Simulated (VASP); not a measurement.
# NdH3 (Pm-3m) in VASP: a series of runs, part 2 of 2

VASP 6.6.1.

### 4 Relaxation of cell and atoms, PBE

Contents of INCAR:

```
SYSTEM = NdH3
  PREC = Accurate
  ENCUT = 600
  EDIFF = 1E-7
  ISMEAR = 0
  SIGMA = 0.1
  LREAL = .FALSE.
  LASPH = .TRUE.
  NELM = 200
  ALGO = Normal
  ISIF = 3
  LWAVE = .FALSE.
  LCHARG = .FALSE.
  GGA = PE
  IBRION = 2
  NSW = 90
  EDIFFG = -0.04
  GGA_COMPAT = .FALSE.
  NELMIN = 4
  LMAXMIX = 6
```

Contents of KPOINTS:

```
regular mesh
0
G
  4 4 4
  0 0 0
```

Contents of POSCAR:

```
NdH3
1.0
    3.9353889900      0.0000000000      0.0000000000
    0.0000000000      3.9353889900      0.0000000000
    0.0000000000      0.0000000000      3.9353889900
Nd H
1 3
Direct
    0.0000000000      0.0000000000      0.0000000000
    0.5000000000      0.0000000000      0.0000000000
    0.0000000000      0.5000000000      0.0000000000
    0.0000000000      0.0000000000      0.5000000000
```

Potentials or basis: VASP PAW PBE potentials, release 64 (Nd, H).

The run is started by

```console
cat potpaw_PBE.64/Nd/POTCAR potpaw_PBE.64/H/POTCAR > POTCAR
mpirun -np 1 vasp_std > vasp.out
```

OUTCAR:

```text
SYSTEM = NdH3
   PREC = Accurate
   ENCUT = 600
   EDIFF = 1E-7
   ISMEAR = 0
   LREAL = .FALSE.
   LASPH = .TRUE.
   NELM = 200
   ISIF = 3
   GGA = PE
   IBRION = 2
   NSW = 90
   EDIFFG = -0.04
   NELMIN = 4

 ion  position               nearest neighbor table
   1  0.000  0.000  0.000-   2 1.97   3 1.97   4 1.97   4 1.97   3 1.97   2 1.97
   2  0.500  0.000  0.000-   1 1.97   1 1.97
   3  0.000  0.500  0.000-   1 1.97   1 1.97
   4  0.000  0.000  0.500-   1 1.97   1 1.97

  LATTYP: Found a simple cubic cell.
 ALAT       =     3.9353889900

  Lattice vectors:

 A1 = (   3.9353889900,   0.0000000000,   0.0000000000)
 A2 = (   0.0000000000,   3.9353889900,   0.0000000000)
 A3 = (   0.0000000000,   0.0000000000,   3.9353889900)

Analysis of symmetry for initial positions (statically):
[... 217 lines left out ...]
      5      -4.3174      2.00000
      6      -3.3733      2.00000
      7      -3.3733      2.00000
      8       0.9075      1.15990
      9       0.9075      1.15990
     10       0.9076      1.15970
     11       1.0462      0.07862
     12       1.0462      0.07851
[... 246 lines left out ...]
--------------------------------------- Ionic step        5  -------------------------------------------

 number of electron      17.0000011 magnetization

 Free energy of the ion-electron system (eV)
  ---------------------------------------------------
  ext. energy  EPLUGINS =         0.00000000
  ---------------------------------------------------
  free energy    TOTEN  =       -14.94223887 eV

  energy without entropy =      -14.77035595  energy(sigma->0) =      -14.85629741

 E-fermi :  -0.0567     XC(G=0):  -6.5382

 val. band max:       -0.0576256870   @ k =   0.5000   0.2500   0.0000
 cond. band min:      -0.0486398722   @ k =   0.5000   0.5000   0.2500
 fundamental gap:      0.0089858148
 Fermi energy:        -0.0566593157

 k-point     1 :       0.0000    0.0000    0.0000
  band No.  band energies     occupation
      1     -37.1597      2.00000
      2     -18.3536      2.00000
      3     -18.3536      2.00000
      4     -18.3536      2.00000
      5      -4.5753      2.00000
      6      -3.5531      2.00000
      7      -3.5531      2.00000
      8      -0.0699      1.14897
      9      -0.0699      1.14897
     10      -0.0699      1.14874
     11       0.0674      0.07937
     12       0.0674      0.07925
[... 164 lines left out ...]
  FREE ENERGIE OF THE ION-ELECTRON SYSTEM (eV)
  ---------------------------------------------------
  free  energy   TOTEN  =       -14.9422388719 eV

  energy  without entropy=      -14.7703559473  energy(sigma->0) =      -14.85629741

 reached required accuracy - stopping structural energy minimisation
```

CONTCAR:

```text
NdH3
   1.00000000000000
     4.4306690737328891    0.0000000000000000    0.0000000000000000
    -0.0000000000000000    4.4306690737328891    0.0000000000000000
     0.0000000000000000   -0.0000000000000000    4.4306690737328891
  Nd              H
     1     3
Direct
     0.0000000000000000    0.0000000000000000    0.0000000000000000
     0.5000000000000000    0.0000000000000000    0.0000000000000000
     0.0000000000000000    0.5000000000000000    0.0000000000000000
     0.0000000000000000    0.0000000000000000    0.5000000000000000

  0.00000000E+00  0.00000000E+00  0.00000000E+00
  0.00000000E+00  0.00000000E+00  0.00000000E+00
  0.00000000E+00  0.00000000E+00  0.00000000E+00
  0.00000000E+00  0.00000000E+00  0.00000000E+00
```

Wall time 9.6 min (1 thread of Intel Xeon 8259CL, shared host); peak memory 0.2 GiB.

Results:

```yaml
Free_energy: -14.9422 eV
Relaxed_volume: 21.74 Å³/atom
Relaxed_cell: a = 4.431 Å, b = 4.431 Å, c = 4.431 Å, α = 90.00°, β = 90.00°, γ = 90.00°
Space_group_after_relaxing_to_0.1_Å: Pm-3m (No. 221)
Energy_gained_by_relaxing: 273.0 meV/atom
Ionic_steps: 5
Pressure_after_relaxing: 0.1 GPa
Band_gap_on_the_k_mesh: zero (an odd number of electrons rules out a gap without spin polarisation)
```

The path:
| step | energy change (eV) | largest force (eV/Å) | pressure (GPa) | volume (Å³) |
| --- | --- | --- | --- | --- |
| 1 | 0.0000 | 0.0000 | 15.09 | 60.95 |
| 2 | -0.8734 | 0.0000 | 6.05 | 74.50 |
| 3 | -0.9858 | 0.0000 | -2.86 | 98.23 |
| 4 | -1.0904 | 0.0000 | -0.51 | 88.59 |
| 5 | -1.0919 | 0.0000 | 0.14 | 86.98 |

Final structure:
```yaml
crystal:
  lattice:
    - [4.43067, 0.00000, 0.00000]
    - [0.00000, 4.43067, 0.00000]
    - [0.00000, 0.00000, 4.43067]
  atoms:
    - { symbol: Nd, position: [0.00000, 0.00000, 0.00000] }
    - { symbol: H, position: [0.50000, 0.00000, 0.00000] }
    - { symbol: H, position: [0.00000, 0.50000, 0.00000] }
    - { symbol: H, position: [0.00000, 0.00000, 0.50000] }
```

Caveat: the k points lie up to 0.35 Å⁻¹ apart in the final cell, too coarse for converged energies and pressures of a metal; the volume moved by over 15 % at a fixed basis, so the end points are rough; the highest band isn't always empty, so the run may have too few bands; spin-orbit coupling is left out, which moves the levels of the heavy elements; an odd number of electrons without spin polarisation forces a metal; a magnetic or distorted state may lie lower; semilocal functionals describe open f shells poorly, which spoils levels, moments and volumes.

### 5 Single point, PBE

This run uses another cell than the first one, of 22.80 Å³/atom.

Contents of INCAR:

```
SYSTEM = NdH3
PREC = Accurate
ENCUT = 600
EDIFF = 1E-6
ISMEAR = 0
SIGMA = 0.02
LREAL = .False.
LASPH = .True.
NELM = 200
ALGO = Normal
ISIF = 2
LWAVE = .False.
LCHARG = .False.
GGA = PE
NBANDS = 16
GGA_COMPAT = .False.
LMAXMIX = 6
```

Contents of KPOINTS:

```
Automatic mesh
0
Gamma
  6 6 6
  0 0 0
```

Contents of POSCAR:

```
NdH3
1.0
    4.5014120196      0.0000000000      0.0000000000
    0.0000000000      4.5014120196      0.0000000000
    0.0000000000      0.0000000000      4.5014120196
Nd H
1 3
Direct
    0.0000000000      0.0000000000      0.0000000000
    0.5000000000      0.0000000000      0.0000000000
    0.0000000000      0.5000000000      0.0000000000
    0.0000000000      0.0000000000      0.5000000000
```

The run is started by

```console
cat potpaw_PBE.64/Nd/POTCAR potpaw_PBE.64/H/POTCAR > POTCAR
mpirun -np 1 vasp_std > vasp.out
```

Wall time 1.7 min (1 thread of Intel Xeon 8259CL, shared host); peak memory 0.23 GiB.

Results (log left out):

| Quantity | Value |
| --- | --- |
| Free energy | -14.8263 eV |
| Pressure | -1.1 GPa |
| Band gap on the k mesh | zero (an odd number of electrons rules out a gap without spin polarisation) |

Levels at points of the mesh, in eV from the Fermi level:
```
           k point  band 6  band 7  band 8  band 9  band 10  band 11
(0.00, 0.00, 0.00)   -3.22   -3.22   -0.01   -0.01    -0.01     0.12
(0.50, 0.00, 0.00)   -3.13   -1.86   -0.03    0.01     0.01     0.15
(0.50, 0.50, 0.00)   -1.68   -1.68   -0.01   -0.01     0.03     0.16
(0.50, 0.50, 0.50)   -1.55   -1.55    0.03    0.03     0.03     0.32
```

Caveat: spin-orbit coupling is left out, which moves the levels of the heavy elements; an odd number of electrons without spin polarisation forces a metal; a magnetic or distorted state may lie lower; semilocal functionals describe open f shells poorly, which spoils levels, moments and volumes. Spin polarisation is off, so any magnetic state and its effect on volume and gap are missing.

### 6 Relaxation of cell and atoms, PBE

This run uses another cell than the first one, of 22.62 Å³/atom.

Contents of INCAR:

```
PREC = Accurate ; ENCUT = 600
EDIFF = 1E-7 ; ISMEAR = 0
SIGMA = 0.02 ; LREAL = F
LASPH = T ; NELM = 200
ALGO = Normal ; ISIF = 3
LWAVE = F ; LCHARG = F
GGA = PE ; IBRION = 2
NSW = 100 ; EDIFFG = -0.01
GGA_COMPAT = F ; NELMIN = 4
LMAXMIX = 6
```

Contents of KPOINTS:

```
Automatic mesh
0
Gamma
  6 6 6
```

Contents of POSCAR:

```
NdH3
1.0
    4.4892655095      0.0000000000      0.0000000000
    0.0000000000      4.4892655095      0.0000000000
    0.0000000000      0.0000000000      4.4892655095
Nd H
1 3
Direct
    0.0000000000      0.0000000000      0.0000000000
    0.5000000000      0.0000000000      0.0000000000
    0.0000000000      0.5000000000      0.0000000000
    0.0000000000      0.0000000000      0.5000000000
```

Potentials or basis: VASP PAW PBE potentials, release 64 (Nd, H).

The run is started by

```console
cat potpaw_PBE.64/Nd/POTCAR potpaw_PBE.64/H/POTCAR > POTCAR
mpirun -np 1 vasp_std > vasp.out
```

Run time: 19 min. Hardware: 1 thread of Intel Xeon 8259CL, shared host; peak memory 0.25 GiB.

It converged, with:

```yaml
Free_energy: -14.6825 eV
Relaxed_volume: 21.87 Å³/atom
Relaxed_cell: a = 4.439 Å, b = 4.439 Å, c = 4.439 Å, α = 90.00°, β = 90.00°, γ = 90.00°
Space_group_after_relaxing_to_0.1_Å: Pm-3m (No. 221)
Energy_gained_by_relaxing: 2.1 meV/atom
Ionic_steps: 4
Pressure_after_relaxing: 0.0 GPa
Band_gap_on_the_k_mesh: zero (an odd number of electrons rules out a gap without spin polarisation)
```

Step by step:
```
step  energy change (eV)  largest force (eV/Å)  pressure (GPa)  volume (Å³)
   1              0.0000                0.0000           -0.88        90.47
   2             -0.0066                0.0000           -0.43        88.85
   3             -0.0082                0.0000            0.14        87.06
   4             -0.0084                0.0000            0.02        87.49
```

Final structure:
```
CELL_PARAMETERS angstrom
4.43932 0.00000 0.00000
0.00000 4.43932 0.00000
0.00000 0.00000 4.43932
ATOMIC_POSITIONS crystal
Nd 0.00000 0.00000 0.00000
H 0.50000 0.00000 0.00000
H 0.00000 0.50000 0.00000
H 0.00000 0.00000 0.50000
```

Levels at points of the mesh, in eV from the Fermi level:
| k point | band 5 | band 6 | band 7 | band 8 | band 9 | band 10 | band 11 | band 12 |
| --- | --- | --- | --- | --- | --- | --- | --- | --- |
| (0.00, 0.00, 0.00) | -4.54 | -3.51 | -3.51 | -0.02 | -0.02 | -0.02 | 0.01 | 0.01 |
| (0.50, 0.00, 0.00) | -4.02 | -3.42 | -2.04 | -0.02 | -0.01 | -0.01 | 0.02 | 0.04 |
| (0.50, 0.50, 0.00) | -3.60 | -1.85 | -1.85 | 0.00 | 0.00 | 0.00 | 0.02 | 0.06 |
| (0.50, 0.50, 0.50) | -1.72 | -1.72 | -1.72 | -0.02 | 0.05 | 0.05 | 0.05 | 0.50 |

Caveat: the highest band isn't always empty, so the run may have too few bands; spin-orbit coupling is left out, which moves the levels of the heavy elements; an odd number of electrons without spin polarisation forces a metal; a magnetic or distorted state may lie lower; semilocal functionals describe open f shells poorly, which spoils levels, moments and volumes. Spin polarisation is off, so any magnetic state and its effect on volume and gap are missing.

### 7 The runs side by side

```csv
task,cell,k mesh,smearing,gap on the mesh (eV),pressure (GPa),relaxed volume (Å³/atom)
single point,"a = 3.935 Å, 4 atoms",4 × 4 × 4,gaussian 0.1 eV,none,15.4,-
single point,"a = 4.489 Å, 4 atoms",4 × 4 × 4,gaussian 0.1 eV,none,-0.8,-
relaxation of cell and atoms,"relaxed from a = 3.935 Å, 4 atoms",4 × 4 × 4,gaussian 0.1 eV,none,0.1,21.74
single point,"a = 4.501 Å, 4 atoms",6 × 6 × 6,gaussian 0.02 eV,none,-1.1,-
relaxation of cell and atoms,"relaxed from a = 4.489 Å, 4 atoms",6 × 6 × 6,gaussian 0.02 eV,none,0.0,21.87
```

Alike in all rows: level PBE; potentials or basis VASP PAW PBE potentials, release 64 (Nd, H); no spin polarisation; cutoff (eV) 600.

Caveats: some runs use coarse meshes; spin-orbit coupling is left out, which moves the levels of the heavy elements; an odd number of electrons without spin polarisation forces a metal; a magnetic or distorted state may lie lower; semilocal functionals describe open f shells poorly, which spoils levels, moments and volumes; the highest band isn't always empty, so the run may have too few bands (at least some runs); the volume moved by over 15 % at a fixed basis, so the end points are rough (at least some runs).

Absolute energies hang on the potentials; compare differences alone.

The «fundamental gap» in VASP's log is the distance between the sampled levels on either side of the Fermi energy, which even a metal has on a finite mesh.

Refining the calculation:

There is a warning in the output of one of the VASP runs behind these results (NdH3, PBE, 6×6×6 mesh):

```
Your highest band is occupied at some k-points! Unless you are
performing a calculation for an insulator or semiconductor, without
unoccupied bands, you have included TOO FEW BANDS!! Please increase
the parameter NBANDS in file INCAR to ensure that the highest band
is unoccupied at all k-points. It is always recommended to include
a few unoccupied bands to accelerate the convergence of
molecular-dynamics runs (even for insulators or semiconductors),
since the presence of unoccupied bands improves wavefunction
prediction and helps to suppress 'band-crossings'.
```

With 12 bands the highest one wasn't always empty. A run without an empty band can't tell whether further states should be occupied, and if they should, its results are off.

The run was repeated with this line in the INCAR, all else as before:

```
NBANDS = 18
```

The warning no longer appears.

|  | first run | second run |
| --- | --- | --- |
| energy per atom, σ → 0 (eV) | -3.6667 | -3.7072 |
| relaxed volume per atom (Å³) | 21.87 | 21.92 |
| relaxed length of the first cell vector (Å) | 4.439 | 4.442 |

With the change the energy per atom falls by 0.0405 eV. As far as this setting goes, the second run's values are the better ones. The other settings and the input cell are as before, and weren't tested.

Both runs used VASP 6.6.1, the later one in a build with local bug fixes that don't change this comparison. The second took 87 s on one core of an Intel Xeon 6975P-C, on a shared host.
